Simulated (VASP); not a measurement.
# PbS (Fm-3m) in VASP: G0W0 quasiparticle levels with PBE

Aim: the G0W0 quasiparticle levels of PbS with PBE.

Program: VASP 6.6.1. These are calculated values, not measurements. Logs are shortened: lines on timing, memory, paths and dates and some standing lists are left out, and cuts for length are marked.

## 1. The cell of the first run

Symmetry: Fm-3m, No. 225, cubic system. The conventional cell has a = 5.974 Å, b = 5.974 Å, c = 5.974 Å, α = 90.00°, β = 90.00°, γ = 90.00°. Within 3.9 Å of Pb (site symmetry m-3m) lie 6 S at 2.99 Å. S (site symmetry m-3m) has 6 Pb at 2.99 Å within 3.9 Å.

## 2. G0W0 quasiparticle levels, PBE

The input, POSCAR:

```
PbS
1.0
    0.0000000000      2.9872327164      2.9872327164
    2.9872327164      0.0000000000      2.9872327164
    2.9872327164      2.9872327164      0.0000000000
Pb S
1 1
Direct
    0.0000000000      0.0000000000      0.0000000000
    0.5000000000      0.5000000000      0.5000000000
```

The input, INCAR.step1:

```
PREC = Accurate
ENCUT = 500
EDIFF = 1E-8
ISMEAR = 0
SIGMA = 0.01
LREAL = False
LASPH = True
NELM = 60
ALGO = Normal
LWAVE = True
LCHARG = False
GGA = PE
```

The input, INCAR.step2:

```
PREC = Accurate
ENCUT = 500
EDIFF = 1E-8
ISMEAR = 0
SIGMA = 0.01
LREAL = False
LASPH = True
NELM = 1
ALGO = Exact
LWAVE = True
LCHARG = False
GGA = PE
NBANDS = 71
LOPTICS = True
ISTART = 1
```

The input, INCAR.step3:

```
PREC = Accurate
ENCUT = 500
EDIFF = 1E-8
ISMEAR = 0
SIGMA = 0.01
LREAL = False
LASPH = True
ALGO = EVGW0
LWAVE = False
LCHARG = False
GGA = PE
NELMGW = 1
NBANDS = 71
ENCUTGW = 80.0
NOMEGA = 48
PRECFOCK = Fast
ISTART = 1
NBANDSGW = 19
```

The input, KPOINTS:

```
regular mesh
0
Gamma
  4 4 4
```

Potentials or basis: VASP PAW PBE potentials, release 64 (Pb_d_GW, S_GW).

Command:

```sh
cat potpaw_PBE.64/Pb_d_GW/POTCAR potpaw_PBE.64/S_GW/POTCAR > POTCAR
cp INCAR.step1 INCAR
mpirun -np 1 vasp_std > vasp.out
cp INCAR.step2 INCAR
mpirun -np 1 vasp_std > vasp.out
cp INCAR.step3 INCAR
mpirun -np 1 vasp_std > vasp.out
```

OUTCAR:

```text
PREC = Accurate
   ENCUT = 500
   EDIFF = 1E-8
   ISMEAR = 0
   LREAL = False
   LASPH = True
   GGA = PE
   NELMGW = 1
   ENCUTGW = 80.0
   PRECFOCK = Fast
   ISTART = 1

 ion  position               nearest neighbor table
   1  0.000  0.000  0.000-
   2  0.500  0.500  0.500-

  LATTYP: Found a face centered cubic cell.
 ALAT       =     5.9744654328

  Lattice vectors:

 A1 = (   0.0000000000,   2.9872327164,   2.9872327164)
 A2 = (   2.9872327164,   0.0000000000,   2.9872327164)
 A3 = (   2.9872327164,   2.9872327164,   0.0000000000)

Analysis of symmetry for initial positions (statically):
=====================================================================
 Subroutine PRICEL returns:
 Original cell was already a primitive cell.

 Routine SETGRP: Setting up the symmetry group for a
 face centered cubic supercell.

 Subroutine GETGRP returns: Found 48 space group operations
 (whereof 48 operations were pure point group operations)
 out of a pool of 48 trial point group operations.

The static configuration has the point symmetry O_h .

Analysis of symmetry for dynamics (positions and initial velocities):
=====================================================================
 Subroutine PRICEL returns:
 Original cell was already a primitive cell.

 Routine SETGRP: Setting up the symmetry group for a
 face centered cubic supercell.

 Subroutine GETGRP returns: Found 48 space group operations
 (whereof 48 operations were pure point group operations)
 out of a pool of 48 trial point group operations.

The dynamic configuration has the point symmetry O_h .

 Subroutine INISYM returns: Found 48 space group operations
 (whereof 48 operations are pure point group operations),
 and found     1 'primitive' translations

----------------------------------------------------------------------------------------

                                     Primitive cell

  volume of cell :      53.3135

  direct lattice vectors                    reciprocal lattice vectors
     0.000000000  2.987232716  2.987232716    -0.167378992  0.167378992  0.167378992
     2.987232716  0.000000000  2.987232716     0.167378992 -0.167378992  0.167378992
     2.987232716  2.987232716  0.000000000     0.167378992  0.167378992 -0.167378992

  length of vectors
     4.224585021  4.224585021  4.224585021     0.289908918  0.289908918  0.289908918

  position of ions in fractional coordinates (direct lattice)
     0.000000000  0.000000000  0.000000000
     0.500000000  0.500000000  0.500000000

  ion indices of the primitive-cell ions
   primitive index   ion index
                 1           1
                 2           2

----------------------------------------------------------------------------------------

 KPOINTS: regular mesh

Automatic generation of k-mesh.
 Grid dimensions read from file:
 generate k-points for:    4    4    4

 Generating k-lattice:

  Cartesian coordinates                     Fractional coordinates (reciprocal lattice)
    -0.041844748  0.041844748  0.041844748     0.250000000  0.000000000  0.000000000
     0.041844748 -0.041844748  0.041844748     0.000000000  0.250000000  0.000000000
     0.041844748  0.041844748 -0.041844748     0.000000000  0.000000000  0.250000000

  Length of vectors
     0.072477229  0.072477229  0.072477229

  Shift w.r.t. Gamma in fractional coordinates (k-lattice)
     0.000000000  0.000000000  0.000000000

 Subroutine IBZKPT returns following result:
 ===========================================

 Found      8 irreducible k-points:

 Following reciprocal coordinates:
            Coordinates               Weight
  0.000000  0.000000  0.000000      1.000000
  0.250000  0.000000  0.000000      8.000000
  0.500000  0.000000  0.000000      4.000000
  0.250000  0.250000  0.000000      6.000000
  0.500000  0.250000  0.000000     24.000000
 -0.250000  0.250000  0.000000     12.000000
  0.500000  0.500000  0.000000      3.000000
 -0.250000  0.500000  0.250000      6.000000
   k-points           NKPTS =      8   k-points in BZ     NKDIM =     64   number of bands    NBANDS=     71
   number of dos      NEDOS =    301   number of ions     NIONS =      2
   total plane-waves  NPLWV =  32768
   dimension x,y,z NGX =    32 NGY =   32 NGZ =   32
   dimension x,y,z NGXF=    64 NGYF=   64 NGZF=   64
   ions per type =               1   1
   NGX,Y,Z   is equivalent  to a cutoff of  12.59, 12.59, 12.59 a.u.
   NGXF,Y,Z  is equivalent  to a cutoff of  25.19, 25.19, 25.19 a.u.
 SYSTEM =  unknown system
   PREC   = accura    normal or accurate (medium, high low for compatibility)
   ISTART =      1    job   : 0-new  1-cont  2-samecut
   ICHARG =      0    charge: 1-file 2-atom 10-const
   ISPIN  =      1    spin polarized calculation?
   LNONCOLLINEAR =      F non collinear calculations
   LSORBIT =      F    spin-orbit coupling
   LASPH  =      T    aspherical Exc in radial PAW
   ENCUT  =  500.0 eV  36.75 Ry    6.06 a.u.   7.70  7.70  7.70*2*pi/ulx,y,z
   NELM   =     60;   NELMIN=  2; NELMDL=  0     # of ELM steps
   EDIFF  = 0.1E-07   stopping-criterion for ELM
   LREAL  =      F    real-space projection
   EDIFFG = 0.1E-06   stopping-criterion for IOM
   NSW    =      0    number of steps for IOM
   IBRION =     -1    ionic relax: 0-MD 1-quasi-New 2-CG
   NFREE  =      0    steps in history (QN), initial steepest desc. (CG)
   ISIF   =      0    stress and relaxation
   ISYM   =      3    0-nonsym 1-usesym 2-fastsym
   POTIM  = 0.5000    time-step for ionic-motion
   TEBEG  =    0.0;   TEEND  =   0.0 temperature during run
   PSTRESS=    0.0 pullay stress
   NELECT =      22.0000    total number of electrons
   NUPDOWN=      -1.0000    fix difference up-down
   EMIN   =  10.00;   EMAX   =-10.00  energy-range for DOS
   EFERMI =   0.00;   METHOD = LEGACY
   ISMEAR =     0;   SIGMA  =   0.01  broadening in eV -4-tet -1-fermi 0-gaus
   EFERMI_NEDOS =   21; number of points for ismear=-14 and -15
   IALGO  =     38    algorithm
   IMIX   =      4    mixing-type and parameters
     AMIX     =   0.40;   BMIX     =  1.00
     AMIX_MAG =   1.60;   BMIX_MAG =  1.00
  volume/ion in A,a.u.               =      26.66       179.89
  Fermi-wavevector in a.u.,A,eV,Ry     =   1.218812  2.303220 20.211486  1.485502
  Thomas-Fermi vector in A             =   2.354085
   LORBIT       =      0    0 simple, 1 ext, 2 COOP (PROOUT), +10 PAW based schemes
   GGA     = PE    functional components
   LHFCALC =     T    Hartree Fock is set to
   PRECFOCK=fast      Normal, Fast or Accurate (Low or Medium for compatibility)
   ENCUT4O =  -1.0   cutoff for four orbital integrals eV
   NKREDX  =     1    reduce k-point grid by
   NKREDY  =     1    reduce k-point grid by
   NKREDZ  =     1    reduce k-point grid by
   AEXX    =    1.0000 exact exchange contribution
   HFSCREEN=    0.0000 screening length (either q_TF or 0.3 A-1)
   HFSCREENC=   0.0000 screening length for correlation (either q_TF or 0.3 A-1)
   ENCUTFOCK=  -1.0 apply spherical cutoff to Coloumb kernel
   IVDW    =     0    specifies the selected vdW correction
   LEPSILON=     F    determine dielectric tensor
   LRPA    =     F    only Hartree local field effects (RPA)
   LRPAFORCE           =     F    calculate RPA forces
   ENCUTGW             =  80.0    cutoff for response function in eV
   ENCUTGWSOFT         =  64.0    soft cutoff for Coulomb kernel in GW response function in eV
   ENCUTLF             =  -1.0    cutoff for local field effects
   NELMGW              =     1    number of iterations in solving QP/BSE equation
   NELMHF              =     1    number of iterations in the inner HF iteration
   NKREDLFX            =     1    NKREDLFY  =   1   NKREDLFZ  =   1
 non-spin polarized calculation
 Gauss-broadening in eV      SIGMA  =   0.01
  energy-cutoff  :      500.00
  volume of cell :       53.31
 maximum number of plane-waves:      1363
 NGX is ok and might be reduce to    32
  NGX = 18; NGY = 18; NGZ = 18
   NGX = 15   NGY = 15   NGZ = 15
 maximum number of plane-waves:        92
 NGX is ok and might be reduce to    14

 QP shifts <psi_nk| G(iteration)W_0 |psi_nk>: iteration 1
 for sc-GW calculations column KS-energies equals QP-energies in previous step
 and V_xc(KS)=  KS-energies - (<T + V_ion + V_H > + <T+V_H+V_ion>^1  + <V_x>^1)

 k-point   1 :       0.0000    0.0000    0.0000
  band No.  KS-energies  QP-energies   sigma(KS)   V_xc(KS)     V^pw_x(r,r')   Z            occupation Imag(sigma)

      1    -135.8808    -163.2759     -29.3767       5.4447     -36.1677       0.7867       2.0000       1.1842
      2     -13.2055     -21.8503     -20.5651      -9.8437     -25.2272       0.8063       2.0000       1.0787
      3     -13.2055     -21.8503     -20.5651      -9.8437     -25.2272       0.8063       2.0000       1.0787
      4     -13.2055     -21.8503     -20.5651      -9.8437     -25.2272       0.8063       2.0000       1.0787
      5     -13.1885     -21.8439     -20.6226      -9.8819     -25.3337       0.8058       2.0000       1.1026
      6     -13.1885     -21.8439     -20.6226      -9.8819     -25.3337       0.8058       2.0000       1.1026
[... 11 lines left out ...]
     18      12.2552      12.6535      -5.9614      -6.4300      -1.7161       0.8500       0.0000      -0.9074
     19      12.6142      13.3924      -9.0715      -9.9973      -5.1019       0.8406       0.0000      -0.8729

 k-point   2 :       0.2500    0.0000    0.0000
  band No.  KS-energies  QP-energies   sigma(KS)   V_xc(KS)     V^pw_x(r,r')   Z            occupation Imag(sigma)

      1    -135.8808    -163.2909     -29.3767       5.4453     -36.1677       0.7871       2.0000       1.1842
      2     -13.2072     -21.8569     -20.5877      -9.8670     -25.2845       0.8068       2.0000       1.1027
      3     -13.2072     -21.8569     -20.5877      -9.8670     -25.2845       0.8068       2.0000       1.1027
      4     -13.2034     -21.8515     -20.5639      -9.8432     -25.2268       0.8067       2.0000       1.0808
      5     -13.1797     -21.8463     -20.6153      -9.8651     -25.2968       0.8062       2.0000       1.0875
      6     -13.1797     -21.8463     -20.6153      -9.8651     -25.2968       0.8062       2.0000       1.0875
[... 11 lines left out ...]
     18      15.3316      16.0066      -7.4672      -8.2563      -3.0381       0.8554       0.0000      -1.1576
     19      15.5553      16.6207      -9.1867     -10.4396      -4.6583       0.8503       0.0000      -1.2449
[... 96 lines left out ...]
      1    -135.8808    -163.2788     -29.3767       5.4450     -36.1677       0.7868       2.0000       1.1842
      2     -13.3287     -21.6749     -20.3160      -9.9696     -25.1820       0.8067       2.0000       1.2365
      3     -13.2289     -21.8539     -20.5256      -9.8340     -25.1903       0.8067       2.0000       1.0845
      4     -13.1646     -21.8416     -20.6546      -9.8874     -25.3639       0.8059       2.0000       1.1008
      5     -13.1490     -21.8383     -20.6411      -9.8585     -25.2996       0.8059       2.0000       1.0711
      6     -13.1490     -21.8383     -20.6411      -9.8585     -25.2996       0.8059       2.0000       1.0711
[... 11 lines left out ...]
     18      15.6596      17.0866      -8.8657     -10.5681      -4.1854       0.8382       0.0000      -1.2156
     19      15.8223      16.5623      -8.4587      -9.3244      -3.9859       0.8548       0.0000      -1.1488

 k-point   8 :      -0.2500    0.5000    0.2500
  band No.  KS-energies  QP-energies   sigma(KS)   V_xc(KS)     V^pw_x(r,r')   Z            occupation Imag(sigma)

      1    -135.8807    -163.3151     -29.3767       5.4459     -36.1676       0.7878       2.0000       1.1842
      2     -13.2882     -21.7161     -20.3976      -9.9505     -25.2262       0.8067       2.0000       1.2034
      3     -13.1901     -21.8476     -20.5813      -9.8459     -25.2430       0.8065       2.0000       1.0781
      4     -13.1901     -21.8476     -20.5813      -9.8459     -25.2430       0.8065       2.0000       1.0781
      5     -13.1869     -21.8523     -20.6305      -9.8882     -25.3499       0.8067       2.0000       1.1166
      6     -13.1490     -21.8385     -20.6411      -9.8585     -25.2997       0.8059       2.0000       1.0711
[... 11 lines left out ...]
     18      15.6501      17.0974      -8.8513     -10.5785      -4.1733       0.8379       0.0000      -1.2099
     19      16.2137      17.4779      -9.5693     -11.0630      -4.9789       0.8463       0.0000      -1.2058
```

It took 8.5 min on 1 thread of Intel Xeon 8259CL, shared host; peak memory 0.55 GiB.

Results:

```yaml
Band_gap_on_the_k_mesh_mean-field_level: 0.44 eV, direct
Quasiparticle_gap: 1.28 eV
Least_direct_quasiparticle_gap: 1.28 eV
```

Caveat: the k points lie up to 0.46 Å⁻¹ apart; screening cutoff and mesh are small and nothing is extrapolated, so the quasiparticle values aren't converged; spin-orbit coupling is left out, which moves the levels of the heavy elements.

Checking the settings:

The output of the VASP run above holds a warning:

```
Automatic setting of frequency mesh for GW failed. Frequency mesh
properly not suitable for determining QP energies. Consider
increasing number of kpoints.
```

The frequency grid, with NOMEGA = 48 and OMEGAMAX left to VASP, is too coarse for a Kohn–Sham gap of 0.44 eV. The warning speaks of k-points, but it appears when OMEGAMAX/NOMEGA is more than about half the Kohn–Sham gap, and a denser frequency grid ends it on the same k mesh.

So the calculation was run again with these lines in the INCAR, all else as before:

```
NOMEGA = 160
OMEGAMAX = 30
```

The warning no longer appears. A third run, with NOMEGA = 256, tests whether that is enough.

|  | first run | second run | third run |
| --- | --- | --- | --- |
| quasiparticle gap (eV) | 1.28 | 0.60 | 0.59 |

The coarse grid made the gap 0.68 eV wider than the second run's. Refining further moves it by only 0.01 eV, so about 0.59 eV is the value to keep from these settings. The k mesh, the bands and the response cutoff are unchanged, so this says nothing about their convergence.

All runs used VASP 6.6.1, the later ones in a build with local bug fixes that don't change this comparison. The second took 147 s on one core of an Intel Xeon 6975P-C, on a shared host.
